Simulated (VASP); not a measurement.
The system is Si3Sb.

```
CELL_PARAMETERS angstrom
4.13875 0.00000 0.00000
0.00000 4.13875 0.00000
0.00000 0.00000 4.13875
ATOMIC_POSITIONS crystal
Si 0.00000 0.50000 0.50000
Si 0.50000 0.00000 0.50000
Si 0.50000 0.50000 0.00000
Sb 0.00000 0.00000 0.00000
```

```yaml
Program: VASP 6.6.1
Task: relaxation of cell and atoms
Functional: r2SCAN
Potentials_or_basis: VASP PAW PBE potentials, release 64 (Si, Sb)
Cutoff: 600 eV
k_mesh: 4 × 4 × 4
Occupations: gaussian, width 0.1 eV
Spin: no spin polarisation
```

At the start: pressure 4.4 GPa; volume 17.72 Å³/atom.

Task: How do energy, volume and symmetry change on relaxing?

Result: Over 3 steps the energy falls by 12.0 meV/atom and the volume is 18.64 Å³/atom (+5.2 %); space group Pm-3m (No. 221, to 0.1 Å) before and after.

Step by step:
| step | energy change (eV) | largest force (eV/Å) | pressure (GPa) | volume (Å³) |
| --- | --- | --- | --- | --- |
| 1 | 0.0000 | 0.0000 | 4.35 | 70.89 |
| 2 | -0.0421 | 0.0000 | -1.35 | 75.95 |
| 3 | -0.0480 | 0.0000 | 0.01 | 74.58 |

Final structure:
```xyz
4
Lattice="4.2092 0.0000 0.0000 0.0000 4.2092 0.0000 0.0000 0.0000 4.2092" Properties=species:S:1:pos:R:3 pbc="T T T"
Si    0.0000    2.1046    2.1046
Si    2.1046    0.0000    2.1046
Si    2.1046    2.1046    0.0000
Sb    0.0000    0.0000    0.0000
```

Caveat: the k points lie up to 0.37 Å⁻¹ apart in the final cell; the highest band isn't always empty, so the run may have too few bands; the PAW data sets were made with another functional, which shifts forces and pressure a little.

Run time: the r2SCAN cell relaxation behind this (4 atoms in its input) took 2.9 min of wall time on one MPI rank of Intel Xeon 8259CL. Launch command: `mpirun -np 1 vasp_std > vasp.out`. The host was shared with other jobs.

A second look at the settings:

There is a warning in the output of the VASP run above:

```
Your highest band is occupied at some k-points! Unless you are
performing a calculation for an insulator or semiconductor, without
unoccupied bands, you have included TOO FEW BANDS!! Please increase
the parameter NBANDS in file INCAR to ensure that the highest band
is unoccupied at all k-points. It is always recommended to include
a few unoccupied bands to accelerate the convergence of
molecular-dynamics runs (even for insulators or semiconductors),
since the presence of unoccupied bands improves wavefunction
prediction and helps to suppress 'band-crossings'.
```

With 12 bands the highest one wasn't always empty. A run without an empty band can't tell whether further states should be occupied, and if they should, its results are off.

The run was repeated with this line in the INCAR, and nothing else changed:

```
NBANDS = 18
```

The warning no longer appears.

|  | first run | second run |
| --- | --- | --- |
| relaxed volume per atom (Å³) | 18.64 | 18.64 |
| relaxed length of the first cell vector (Å) | 4.209 | 4.209 |

Here the values hardly move, which could only be known by checking.

Both runs used VASP 6.6.1, the later one in a build with local bug fixes. The second took 95 s on one core of an Intel Xeon Platinum 8259CL, on a shared host.
